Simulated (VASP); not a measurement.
Here is a VASP 6.6.1 calculation.

Contents of INCAR:

```
SYSTEM = MgO
PREC     = Accurate       ! precision mode
ENCUT    = 600            ! plane-wave cutoff, eV
EDIFF    = 1E-7           ! SCF threshold, eV
ISMEAR   = -1             ! smearing method
SIGMA    = 0.05           ! smearing width, eV
LREAL    = .FALSE.        ! projectors in reciprocal space
LASPH    = .TRUE.         ! aspherical terms in the spheres
NELM     = 120            ! most SCF steps
ALGO     = Normal         ! electronic algorithm
ISIF     = 3              ! what is computed and relaxed
LWAVE    = .FALSE.        ! write WAVECAR
LCHARG   = .FALSE.        ! write CHGCAR
IBRION   = 2              ! ionic algorithm
NSW      = 100            ! ionic steps
EDIFFG   = -0.002         ! ionic threshold
GGA_COMPAT= .FALSE.      
NELMIN   = 4
```

File KPOINTS:

```
Automatic mesh
0
G
  14 14 14
  0 0 0
```

Contents of POSCAR:

```
MgO
1.0
    2.1085000000      2.1085000000      0.0000000000
   -2.1085000000      2.1085000000      0.0000000000
    0.0000000000      2.1085000000      2.1085000000
Mg O
1 1
Direct
    0.0000000000      0.0000000000      0.0000000000
    0.5000000000      0.5000000000      0.0000000000
```

Potentials or basis: VASP PAW LDA potentials, release 64 (Mg_sv, O).

Run with:

```sh
$ cat potpaw_LDA.64/Mg_sv/POTCAR potpaw_LDA.64/O/POTCAR > POTCAR
$ mpirun -np 1 vasp_std > vasp.out
```

**Question.** Estimate the space group after relaxing (to 0.05 Å).

**Answer.** Fm-3m (No. 225).

**Question.** Predict the relaxed volume.

**Answer.** 9.01 Å³/atom.

**Question.** Predict the relaxed cell.

**Answer.** a = 2.943 Å, b = 2.943 Å, c = 2.943 Å, α = 60.00°, β = 60.00°, γ = 90.00°.

Final structure:
```
Mg O
1.0
     2.08090    2.08090    0.00000
    -2.08090    2.08090    0.00000
     0.00000    2.08090    2.08090
Mg O
1 1
Direct
  0.00000 0.00000 0.00000
  0.50000 0.50000 0.00000
```

Caveat: the cutoff is under 1.25 times the usual one of these potentials, so pressure, stress and relaxed cells hold a basis-set (Pulay) error. LDA usually gives volumes a few per cent too small.

Checking the settings:

There is a fault in the input of the VASP run above. ENCUT = 600 eV leaves little margin over the default cutoff (ENMAX) of the Mg_sv potential. An incomplete basis shows most in the stress, where it acts as a false pressure (Pulay stress), and so also in a relaxed cell. The usual choice for stresses is about 1.3 times the largest ENMAX.

So the calculation was run again with this line in the INCAR, and nothing else changed:

```
ENCUT = 650
```

|  | first run | second run |
| --- | --- | --- |
| relaxed volume per atom (Å³) | 9.01 | 8.99 |
| relaxed length of the first cell vector (Å) | 2.943 | 2.941 |

Here the values hardly move, which could only be known by checking.

Both runs used VASP 6.6.1, the later one in a build with local bug fixes that don't change this comparison. The second took 73 s on one core of an Intel Xeon Platinum 8375C, on a shared host.
